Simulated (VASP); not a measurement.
# Fe3Ge with SCAN: from relaxation to properties (continued)

Wanted: the relaxed cell of Fe3Ge and its properties. The steps: relaxing cell and atoms (SCAN), second relaxation, density, ELF and potential (SCAN), bands along the symmetry lines (SCAN), total and projected DOS (SCAN), band structure (SCAN + SOC), volume scan with SCAN, fit for SCAN, field gradients at the nuclei (SCAN) and band structure (SCAN), changed input. The start is a cell from a database of measured crystal structures.

Program: VASP 6.6.1. Level of theory: SCAN, spin-polarised from a ferromagnetic start; plane waves and PAW (Fe, Ge_d). Results are calculated unless marked as measured.

This is a report of a sequence of runs, with most program output left out.

## 4. Density, ELF and potential (SCAN)

A single point on the relaxed cell gives a clean self-consistent state, with density, ELF and potential written out.

INCAR: that of step 3 with these lines changed.

```diff
@@ -17,7 +17,5 @@
 LWAVE = .FALSE.
-LCHARG = .FALSE.
-KPAR = 4
-IBRION = 2
-NSW = 60
-ISIF = 3
-EDIFFG = -0.01
+LCHARG = .TRUE.
+ISIF = 2
+LELF = .TRUE.
+LVHAR = .TRUE.
```

POSCAR is that of step 3.

KPOINTS is that of step 3.

The run is started by

```
mpirun -np 4 vasp_std
```

Wall time 2.7 min (4 MPI ranks); peak memory 0.64 GiB; 11 min of CPU time.

With spin, VASP writes an ELF for each channel.

Numbers from this step:

* SCF cycles: 22
* bands: 64
* pressure: -0.002672 GPa

Valence electrons inside each PAW sphere by angular momentum. Sphere charges, by row:

| atom | s (e) | p (e) | d (e) | tot (e) |
| --- | --- | --- | --- | --- |
| Fe1 | 0.446 | 0.543 | 6.285 | 7.274 |
| Fe2 | 0.446 | 0.543 | 6.285 | 7.274 |
| Fe3 | 0.446 | 0.543 | 6.285 | 7.274 |
| Fe4 | 0.446 | 0.543 | 6.285 | 7.274 |
| Fe5 | 0.446 | 0.543 | 6.285 | 7.274 |
| Fe6 | 0.446 | 0.543 | 6.285 | 7.274 |
| Ge7 | 1.086 | 1.351 | 10.09 | 12.53 |
| Ge8 | 1.086 | 1.351 | 10.09 | 12.53 |

Spin density in the ab plane at fractional z = 0.250, with atoms of Fe and Ge within 0.2 Å of it.

Values in e/Å³, 14 rows by 14 columns, each cell a mean:
```
0.0 0.0 0.0 0.1 0.1 0.0 0.0 0.0 0.0 0.1 0.1 0.0 0.0 0.0
0.0 0.0 0.0 0.0 0.0 0.0 0.0 0.0 0.0 0.0 0.0 0.0 0.1 0.1
0.2 0.0 0.0 0.0 0.0 0.0 0.0 0.0 0.0 0.0 0.1 0.4 1.0 0.8
0.3 0.0 0.0 0.0 0.0 0.0 0.0 0.0 0.0 0.1 0.6 2.0 2.9 1.6
0.1 0.0 0.0 0.0 0.0 0.0 0.0 0.0 0.0 0.3 1.5 3.2 3.0 1.1
0.0 0.0 0.0 0.0 0.0 0.0 0.0 0.0 0.0 0.3 1.2 1.9 1.1 0.2
0.0 0.0 0.0 0.0 0.0 0.0 0.0 0.0 0.0 0.1 0.4 0.4 0.1 0.0
0.0 0.0 0.0 0.0 0.0 0.0 0.0 0.0 0.0 0.0 0.0 0.0 0.0 0.0
0.1 0.0 0.0 0.0 0.0 0.1 0.1 0.0 0.0 0.0 0.0 0.0 0.0 0.1
0.2 0.0 0.0 0.1 0.5 0.8 0.5 0.1 0.0 0.0 0.0 0.2 0.7 0.8
0.2 0.0 0.0 0.6 2.0 2.4 1.1 0.1 0.0 0.0 0.3 1.6 2.5 1.6
0.1 0.0 0.2 1.6 3.4 2.8 0.7 0.0 0.0 0.1 1.1 3.1 3.2 1.1
0.0 0.0 0.4 1.7 2.4 1.3 0.2 0.0 0.0 0.3 1.5 2.4 1.6 0.3
0.0 0.0 0.2 0.6 0.7 0.2 0.0 0.0 0.0 0.3 0.7 0.6 0.2 0.0
```
Columns run along a (5.1 Å), rows up along b (5.1 Å). Atoms in or near the plane, at fractional coordinates: Fe at (0.84, 0.68), Fe at (0.32, 0.16), Fe at (0.84, 0.16), Ge at (0.33, 0.67).

ELF of up spins in the ab plane at fractional z = 0.250, with atoms of Fe and Ge within 0.2 Å of it. It is the smooth field of the valence electrons, not physical close to the nuclei.

Ten even steps from '_' (0.00) to '@' (0.45), each cell a mean:
```
++======++##%%%%**======++++
====**##@@@@@@@@@@##++======
==++%%@@@@####@@@@##==--....
--**@@%%==--++@@@@++--______
==%%@@++----**@@##==..____..
**@@@@++--++@@%%++--..__..==
##@@@@%%%%@@@@##====----====
**%%@@@@@@%%**++==========++
==**%%%%**========++++======
==++**==--::::====++==--::::
--====::____..======--..____
======______::======..____..
++++--____..======--____..--
**++==::::==++**++==::::==++
```
Columns run along a (5.1 Å), rows up along b (5.1 Å). Atoms in or near the plane, at fractional coordinates: Fe at (0.84, 0.68), Fe at (0.32, 0.16), Fe at (0.84, 0.16), Ge at (0.33, 0.67).

Electrostatic potential energy in the ab plane at fractional z = 0.250, with atoms of Fe and Ge within 0.2 Å of it. With pseudopotentials it is smooth inside the atoms' cores, unlike the true potential.

Values in eV, 14 rows by 14 columns, each cell a mean:
```
 -1  -3  -5  -7  -5  -3  -2  -2  -3  -6  -7  -5  -3  -2
 -7  -2  -1  -2  -5 -12 -16  -9  -3  -1  -2  -4  -8 -10
-12  -3  -1  -8 -26 -38 -37 -21  -4  -1  -6 -14 -20 -19
-13  -3  -7 -29 -46 -50 -45 -22  -4  -5 -16 -25 -28 -24
 -8  -4 -19 -44 -50 -50 -40 -13  -4 -11 -23 -29 -29 -21
 -3  -5 -27 -46 -49 -43 -22  -3  -4 -13 -22 -25 -21 -11
 -1  -5 -22 -34 -33 -19  -4  -1  -3 -10 -16 -15  -9  -2
 -2  -3  -7 -10  -7  -3  -2  -1  -2  -3  -4  -3  -2  -1
 -6  -3  -2  -2  -4  -8  -8  -4  -1  -1  -1  -2  -6  -8
-12  -3  -1  -6 -14 -19 -17  -9  -2  -1  -4 -12 -18 -19
-13  -3  -5 -16 -25 -27 -21 -10  -2  -3 -13 -23 -27 -23
 -9  -3 -12 -23 -30 -28 -19  -6  -2  -9 -21 -29 -29 -21
 -3  -4 -15 -24 -27 -22 -11  -2  -3 -13 -23 -27 -23 -13
 -1  -4 -13 -18 -17 -11  -3  -1  -4 -12 -18 -17 -11  -3
```
Columns run along a (5.1 Å; values clipped at the 3rd and 97th percentile), rows up along b (5.1 Å). Atoms in or near the plane, at fractional coordinates: Fe at (0.84, 0.68), Fe at (0.32, 0.16), Fe at (0.84, 0.16), Ge at (0.33, 0.67).

In this run the pressure is 0.00 GPa, small enough to go on.

## 5. Bands along the symmetry lines (SCAN)

The mesh alone shows little of the dispersion and can miss band extrema, so KPOINTS_OPT adds a path through the symmetry points after the self-consistent cycle.

INCAR reads:

```
SYSTEM = Fe3Ge
PREC = Accurate
ENCUT = 410
EDIFF = 1E-06
NELM = 100
ISMEAR = 1
SIGMA = 0.2
LREAL = .FALSE.
ALGO = Normal
METAGGA = SCAN
LASPH = .TRUE.
NBANDS = 72
ISPIN = 2
MAGMOM = 2.517 2.517 2.517 2.517 2.517 2.517 -0.132 -0.132
LMAXMIX = 4
LORBIT = 11
LWAVE = .FALSE.
LCHARG = .FALSE.
KPAR = 4
```

POSCAR is that of step 4.

KPOINTS is that of step 4.

KPOINTS_OPT reads:

```
Line mode
12
Line-mode
Reciprocal
  0.00000000   0.00000000   0.00000000 GAMMA
  0.50000000   0.00000000   0.00000000 M

  0.50000000   0.00000000   0.00000000 M
  0.33333333   0.33333333   0.00000000 K

  0.33333333   0.33333333   0.00000000 K
  0.00000000   0.00000000   0.00000000 GAMMA

  0.00000000   0.00000000   0.00000000 GAMMA
  0.00000000   0.00000000   0.50000000 A

  0.00000000   0.00000000   0.50000000 A
  0.50000000   0.00000000   0.50000000 L

  0.50000000   0.00000000   0.50000000 L
  0.33333333   0.33333333   0.50000000 H

  0.33333333   0.33333333   0.50000000 H
  0.00000000   0.00000000   0.50000000 A

  0.50000000   0.00000000   0.50000000 L
  0.50000000   0.00000000   0.00000000 M

  0.33333333   0.33333333   0.00000000 K
  0.33333333   0.33333333   0.50000000 H
```

The run is started by

```
mpirun -np 4 vasp_std
```

Elapsed: 9.2 min, on 4 MPI ranks; peak memory 1.6 GiB; 37 min of CPU time.

Spin-orbit coupling is off here; it would split degenerate levels.

Numbers from this step:

- SCF cycles: 20
- bands: 72
- pressure: -0.004741 GPa

Spin up. Electronic bands along the path, in eV, zero at the Fermi level; # counts the bands kept:

| point | #31 | #32 | #33 | #34 | #35 | #36 | #37 | #38 |
| --- | --- | --- | --- | --- | --- | --- | --- | --- |
| Γ | -1.06 | -0.97 | -0.34 | -0.34 | 0.49 | 0.49 | 2.27 | 3.21 |
| 0.45 of the way | -1.11 | -1.03 | -0.35 | 0.36 | 1.22 | 2.03 | 2.59 | 2.93 |
| M | -1.15 | -0.25 | 1.04 | 1.30 | 1.45 | 1.63 | 2.59 | 4.72 |
| 0.55 of the way | -1.18 | 0.14 | 1.13 | 1.37 | 1.45 | 1.56 | 3.17 | 3.49 |
| K | -1.19 | 0.71 | 0.71 | 1.69 | 1.77 | 1.77 | 2.48 | 3.36 |
| 0.45 of the way | -1.14 | -0.36 | 0.07 | 0.23 | 1.94 | 2.15 | 2.70 | 3.00 |
| Γ | -1.06 | -0.97 | -0.34 | -0.34 | 0.49 | 0.49 | 2.27 | 3.21 |
| 0.45 of the way | -1.09 | -0.99 | -0.69 | -0.69 | 0.19 | 0.19 | 1.70 | 3.83 |
| A | -1.04 | -1.04 | -0.83 | -0.83 | -0.83 | -0.83 | 2.04 | 2.04 |
| 0.45 of the way | -1.18 | -1.18 | -0.67 | -0.67 | -0.41 | -0.41 | 2.69 | 2.69 |
| L | -1.18 | -1.18 | -0.47 | -0.47 | 0.06 | 0.06 | 5.48 | 5.48 |
| 0.55 of the way | -1.20 | -1.20 | -1.00 | -1.00 | 1.19 | 1.19 | 4.57 | 4.57 |
| H | -1.20 | -1.20 | -1.15 | -1.15 | 2.02 | 2.02 | 4.07 | 4.07 |
| 0.45 of the way | -1.18 | -1.18 | -0.96 | -0.96 | 0.40 | 0.40 | 3.05 | 3.05 |
| A | -1.04 | -1.04 | -0.83 | -0.83 | -0.83 | -0.83 | 2.04 | 2.04 |
| jump to L | -1.18 | -1.18 | -0.47 | -0.47 | 0.06 | 0.06 | 5.48 | 5.48 |
| 0.55 of the way | -0.99 | -0.77 | -0.24 | -0.15 | 1.46 | 1.99 | 3.52 | 3.64 |
| M | -1.15 | -0.25 | 1.04 | 1.30 | 1.45 | 1.63 | 2.59 | 4.72 |
| jump to K | -1.19 | 0.71 | 0.71 | 1.69 | 1.77 | 1.77 | 2.48 | 3.36 |
| 0.45 of the way | -1.52 | -0.22 | -0.22 | 0.02 | 1.74 | 1.75 | 2.28 | 5.59 |
| H | -1.20 | -1.20 | -1.15 | -1.15 | 2.02 | 2.02 | 4.07 | 4.07 |

Of the projections kept (Fe, Ge), the largest for each band there; the rest of the weight can lie on other orbitals:

| point | #31 | #32 | #33 | #34 | #35 | #36 | #37 | #38 |
| --- | --- | --- | --- | --- | --- | --- | --- | --- |
| Γ | Fe 1.00 | Fe 1.00 | Fe 0.94 | Fe 0.94 | Fe 0.75 | Fe 0.75 | Fe 0.85 | Ge 0.54 |
| M | Fe 1.00 | Fe 0.93 | Fe 0.79 | Fe 0.77 | Fe 0.71 | Fe 0.59 | Fe 0.56 | Fe 0.67 |
| K | Fe 1.00 | Fe 0.69 | Fe 0.69 | Fe 0.81 | Fe 0.73 | Fe 0.73 | Fe 0.89 | Fe 0.86 |
| Γ | Fe 1.00 | Fe 1.00 | Fe 0.94 | Fe 0.94 | Fe 0.75 | Fe 0.75 | Fe 0.85 | Ge 0.54 |
| A | Fe 1.00 | Fe 1.00 | Fe 0.95 | Fe 0.95 | Fe 0.95 | Fe 0.95 | Fe 0.80 | Fe 0.80 |
| L | Fe 0.99 | Fe 0.99 | Fe 0.87 | Fe 0.87 | Fe 0.87 | Fe 0.87 | Fe 0.53 | Fe 0.53 |

Spin down. Electronic bands along the path, in eV, zero at the Fermi level; # counts the bands kept:

| point | #16 | #17 | #18 | #19 | #20 | #21 | #22 | #23 |
| --- | --- | --- | --- | --- | --- | --- | --- | --- |
| Γ | -0.68 | -0.68 | -0.46 | -0.46 | 1.45 | 1.45 | 1.45 | 1.51 |
| 0.45 of the way | -0.69 | -0.45 | -0.42 | -0.41 | 0.64 | 1.10 | 1.21 | 1.39 |
| M | -0.41 | -0.37 | -0.31 | -0.15 | 0.09 | 0.22 | 0.77 | 1.09 |
| 0.55 of the way | -0.45 | -0.38 | -0.32 | -0.31 | 0.17 | 0.19 | 0.67 | 0.96 |
| K | -0.59 | -0.46 | -0.34 | -0.34 | 0.18 | 0.18 | 0.62 | 1.24 |
| 0.45 of the way | -0.61 | -0.42 | -0.38 | -0.28 | 0.42 | 0.56 | 0.93 | 1.38 |
| Γ | -0.68 | -0.68 | -0.46 | -0.46 | 1.45 | 1.45 | 1.45 | 1.51 |
| 0.45 of the way | -0.88 | -0.67 | -0.67 | -0.42 | 1.17 | 1.30 | 1.30 | 1.46 |
| A | -1.27 | -1.27 | -1.27 | 0.51 | 0.51 | 1.23 | 1.23 | 1.23 |
| 0.45 of the way | -1.23 | -1.08 | -1.08 | 0.47 | 0.47 | 1.07 | 1.07 | 1.29 |
| L | -1.07 | -0.86 | -0.86 | 0.39 | 0.39 | 0.90 | 0.90 | 1.02 |
| 0.55 of the way | -0.90 | -0.68 | -0.68 | 0.19 | 0.19 | 0.61 | 0.61 | 1.19 |
| H | -0.91 | -0.32 | -0.32 | -0.14 | -0.14 | 0.57 | 0.57 | 1.15 |
| 0.45 of the way | -1.05 | -0.97 | -0.97 | 0.35 | 0.35 | 0.91 | 0.91 | 1.39 |
| A | -1.27 | -1.27 | -1.27 | 0.51 | 0.51 | 1.23 | 1.23 | 1.23 |
| jump to L | -1.07 | -0.86 | -0.86 | 0.39 | 0.39 | 0.90 | 0.90 | 1.02 |
| 0.55 of the way | -0.76 | -0.46 | -0.13 | -0.03 | 0.17 | 0.30 | 0.91 | 0.92 |
| M | -0.41 | -0.37 | -0.31 | -0.15 | 0.09 | 0.22 | 0.77 | 1.09 |
| jump to K | -0.59 | -0.46 | -0.34 | -0.34 | 0.18 | 0.18 | 0.62 | 1.24 |
| 0.45 of the way | -0.98 | -0.44 | -0.01 | -0.01 | 0.27 | 0.27 | 0.50 | 0.64 |
| H | -0.91 | -0.32 | -0.32 | -0.14 | -0.14 | 0.57 | 0.57 | 1.15 |

Of the projections kept (Fe, Ge), the largest for each band there; the rest of the weight can lie on other orbitals:

| point | #16 | #17 | #18 | #19 | #20 | #21 | #22 | #23 |
| --- | --- | --- | --- | --- | --- | --- | --- | --- |
| Γ | Fe 0.94 | Fe 0.94 | Fe 1.00 | Fe 1.00 | Fe 0.95 | Fe 0.94 | Fe 0.94 | Fe 0.98 |
| M | Fe 0.99 | Fe 1.00 | Fe 0.91 | Fe 0.97 | Fe 0.97 | Fe 0.93 | Fe 1.00 | Fe 0.95 |
| K | Fe 0.99 | Fe 0.95 | Fe 0.97 | Fe 0.97 | Fe 0.93 | Fe 0.93 | Fe 0.99 | Fe 1.00 |
| Γ | Fe 0.94 | Fe 0.94 | Fe 1.00 | Fe 1.00 | Fe 0.95 | Fe 0.94 | Fe 0.94 | Fe 0.98 |
| A | Fe 0.95 | Fe 0.95 | Fe 0.95 | Fe 1.00 | Fe 1.00 | Fe 0.98 | Fe 0.98 | Fe 0.98 |
| L | Fe 0.98 | Fe 0.99 | Fe 0.99 | Fe 0.99 | Fe 0.99 | Fe 0.97 | Fe 0.97 | Fe 0.96 |

There is no gap at this level.

## 6. Total and projected DOS (SCAN)

Here the states are counted by energy and projected on the atoms. The mesh is finer than in the run before.

INCAR: that of step 5 with these lines changed.

```diff
@@ -5,3 +5,3 @@
 NELM = 100
-ISMEAR = 1
+ISMEAR = -5
 SIGMA = 0.2
@@ -19 +19,2 @@
 KPAR = 4
+NEDOS = 2001
```

POSCAR is that of step 5.

KPOINTS reads:

```
Automatic mesh
0
Gamma
8 8 8
0 0 0
```

The run is started by

```
mpirun -np 4 vasp_std
```

Elapsed: 7.4 min, on 4 MPI ranks; peak memory 1.8 GiB.

With tetrahedra the forces and stress of a metal are not exact derivatives of the energy.

This step gave:

| Quantity | Value |
| --- | --- |
| SCF cycles | 19 |
| irreducible k-points | 50 |
| free energy (TOTEN) | -147.7510 eV |
| Fermi energy | 7.411 eV |
| pressure | 0.2102 GPa |
| moment of the cell, from the last line of the log | 14.80 μB |
| DOS at the Fermi level | 5.361 states/eV/cell |

The density of states has structure finer than the step of the table below, so its rows give means over 1 eV, whole bins alone (the curve runs from -12.0 to 4.89 eV). Peaks (eV: height): total down -1.8: 9.63, 1.6: 10.0, 1.9: 13.2, 2.1: 11.3; total up -3.9: 12.4, -3.7: 11.0, -3.2: 13.3, -2.2: 18.0; Fe d up -3.9: 10.5, -3.7: 9.38, -3.2: 11.5, -2.2: 16.9; Fe d down -1.8: 7.45, 1.6: 9.05, 1.9: 12.4, 2.1: 10.7; Fe p up -5.1: 0.430, -4.8: 0.584, -3.9: 0.437, -3.2: 0.551.

States under -12.0 eV and over 4.9 eV are left out. Table of density of states by energy, zero at the Fermi level; means over each step; 7 of 12 lines; values in states/eV/cell:

| energy (eV) | total down | total up | Fe d up | Fe d down | Fe p up | Fe p down | Ge p up |
| --- | --- | --- | --- | --- | --- | --- | --- |
| -11 | 0.586 | 0.817 | 0.0505 | 0.0123 | 0.0719 | 0.0434 | 0.00703 |
| -10 | 1.03 | 0.669 | 0.0863 | 0.0584 | 0.0553 | 0.0929 | 0.00299 |
| -9 | 0.0982 | 0 | 0 | 0.0122 | 0 | 0.00571 | 0 |
| -8 | 2.0e-4 | 0.0599 | 0.00560 | 0 | 0.00412 | 1.2e-5 | 0.00878 |
| -7 | 0.562 | 1.23 | 0.250 | 0.0444 | 0.0948 | 0.0505 | 0.190 |
| -6 | 1.10 | 1.65 | 0.647 | 0.146 | 0.125 | 0.114 | 0.238 |
| -5 | 1.03 | 4.87 | 3.14 | 0.203 | 0.320 | 0.122 | 0.396 |
| -4 | 1.57 | 5.56 | 4.63 | 0.452 | 0.212 | 0.208 | 0.0790 |
| -3 | 3.45 | 7.43 | 6.57 | 1.69 | 0.227 | 0.387 | 0.0945 |
| -2 | 4.52 | 7.91 | 7.16 | 3.38 | 0.217 | 0.335 | 0.0439 |
| -1 | 4.54 | 3.54 | 3.11 | 3.71 | 0.127 | 0.237 | 0.0747 |
| 0 | 2.92 | 1.79 | 1.16 | 2.48 | 0.158 | 0.104 | 0.174 |
| 1 | 5.02 | 1.22 | 0.570 | 4.50 | 0.172 | 0.104 | 0.193 |
| 2 | 7.73 | 0.721 | 0.267 | 7.13 | 0.112 | 0.126 | 0.130 |
| 3 | 2.78 | 1.02 | 0.297 | 2.04 | 0.190 | 0.173 | 0.144 |
| 4 | 1.12 | 0.797 | 0.214 | 0.582 | 0.145 | 0.148 | 0.136 |

The finer mesh and the other smearing move the Fermi level by -0.05 eV from the 5×5×5 run, a small shift, which tests the Fermi level alone. Of the states within 0.3 eV of the Fermi level, the largest shares in the PAW spheres are Fe d 77 %, Ge p 6 % and Fe p 5 %. The rest lies in smaller channels or between the spheres.

## 7. Band structure (SCAN + SOC)

This step: SCAN, spin-orbit coupling, spin-polarised from a ferromagnetic start; plane waves and PAW (Fe, Ge_d) (VASP 6.6.1).

The mesh alone shows little of the dispersion and can miss band extrema, so KPOINTS_OPT adds a path through the symmetry points after the self-consistent cycle. Spin-orbit coupling needs spinors and the noncollinear program, where each band holds one electron.

INCAR reads:

```
SYSTEM = Fe3Ge
PREC = Accurate
ENCUT = 410
EDIFF = 1E-06
NELM = 100
ISMEAR = 1
SIGMA = 0.2
LREAL = .FALSE.
ALGO = Normal
METAGGA = SCAN
LASPH = .TRUE.
LNONCOLLINEAR = .TRUE.
MAGMOM = 0 0 2.517 0 0 2.517 0 0 2.517 0 0 2.517 0 0 2.517 0 0 2.517 0 0 -0.132 0 0 -0.132
NBANDS = 94
GGA_COMPAT = .FALSE.
LSORBIT = .TRUE.
LORBMOM = .TRUE.
ISYM = -1
LMAXMIX = 4
LORBIT = 11
LWAVE = .FALSE.
LCHARG = .FALSE.
KPAR = 4
```

POSCAR is that of step 6.

KPOINTS reads:

```
Automatic mesh
0
Gamma
4 4 4
0 0 0
```

KPOINTS_OPT is that of step 5.

The run is started by

```
mpirun -np 4 vasp_ncl
```

The job ended after 1.5 h (4 MPI ranks).

The run was stopped at its time limit, by a STOPCAR file.

At the end rms(c) stands at 4e-03, with no steady fall over the second half of the cycles shown.

The electronic loop had stalled, so mixing, ALGO or the starting state must change; more time alone may not help.

## Mending the failed run

The band run in step 7 didn't reach self-consistency before its time ran out. Late in its longest cycle it stood at:

```text
DAV:  94    -0.147828550652E+03    0.24356E-04   -0.14530E-03 12068   0.217E-01    0.160E-02
DAV:  95    -0.147828585788E+03   -0.35136E-04   -0.20071E-03 12080   0.262E-01    0.181E-02
DAV:  96    -0.147828860206E+03   -0.27442E-03   -0.46949E-03 12080   0.352E-01    0.377E-02
```

The first run and the new tries:

| run | outcome | wall time |
| --- | --- | --- |
| first run | out of time | 1.5 h |
| the same settings | not converged after 100 cycles | 12 min |
| more electronic steps | not converged after 400 cycles | 50 min |
| gentler mixing of the density and more electronic steps | not converged after 400 cycles | 55 min |
| direct minimisation of the orbitals in place of density mixing and more electronic steps | converged after 64 cycles | 17 min |

The first run was on 4 MPI ranks of Intel Xeon Platinum 8259CL at 2.50GHz (Skylake/Cascade Lake), shared host. The new runs used another build of VASP 6.6.1, on 32 MPI ranks of AMD EPYC (Zen 4) in a virtual machine, shared host. The input that worked differs from the first in these lines:

```diff
-NELM = 100
+NELM = 400
-ALGO = Normal
+ALGO = All
-KPAR = 4
+KPAR = 32
+ISEARCH = 1
```

KPAR shares the k points among the ranks. Started by `mpirun -np 32 vasp_ncl`, it ends with:

```text
SDA:  64    -0.147828368254E+03    0.12551E-08   -0.59854E-06  6016   0.223E-04   0.171E-04
 gam= 0.000 g(H,U,f)=  0.207E-04 0.134E-05 0.283E-06 ort(H,U,f) = 0.148E-04 0.173E-05 0.650E-06
 gam= 0.000 trial= 0.100  step=  0.0491 mean=  0.1002
 final diagonalization occupied
   1 F= -.14782837E+03 E0= -.14783116E+03  d E =0.838433E-02  mag=     0.0004     0.0012    14.8241
```

Among its results: energy -147.8312 eV; no gap; pressure 0.26 GPa; moment of the cell 14.824 μB. A cycle that is hard to converge can have several self-consistent states close together, and this doesn't show that it found the lowest.

(Continued in part 2 of 2.)

[Lines on the potential files, build, host, timing and source positions are cut from VASP's logs without a mark.]

[Logs are printed without paths, hosts, clocks, repeated set-up lines and the standing remarks that a program may print on its own settings, such as how far it seeks lower states.]

[Hosts, paths, dates, database ids (printed as entryN), source tags and the programs' standing remarks are cut or masked in the printed files.]

[In band tables of VASP the shares of atoms and orbitals are scaled to a sum of 1 inside the atoms' spheres.]
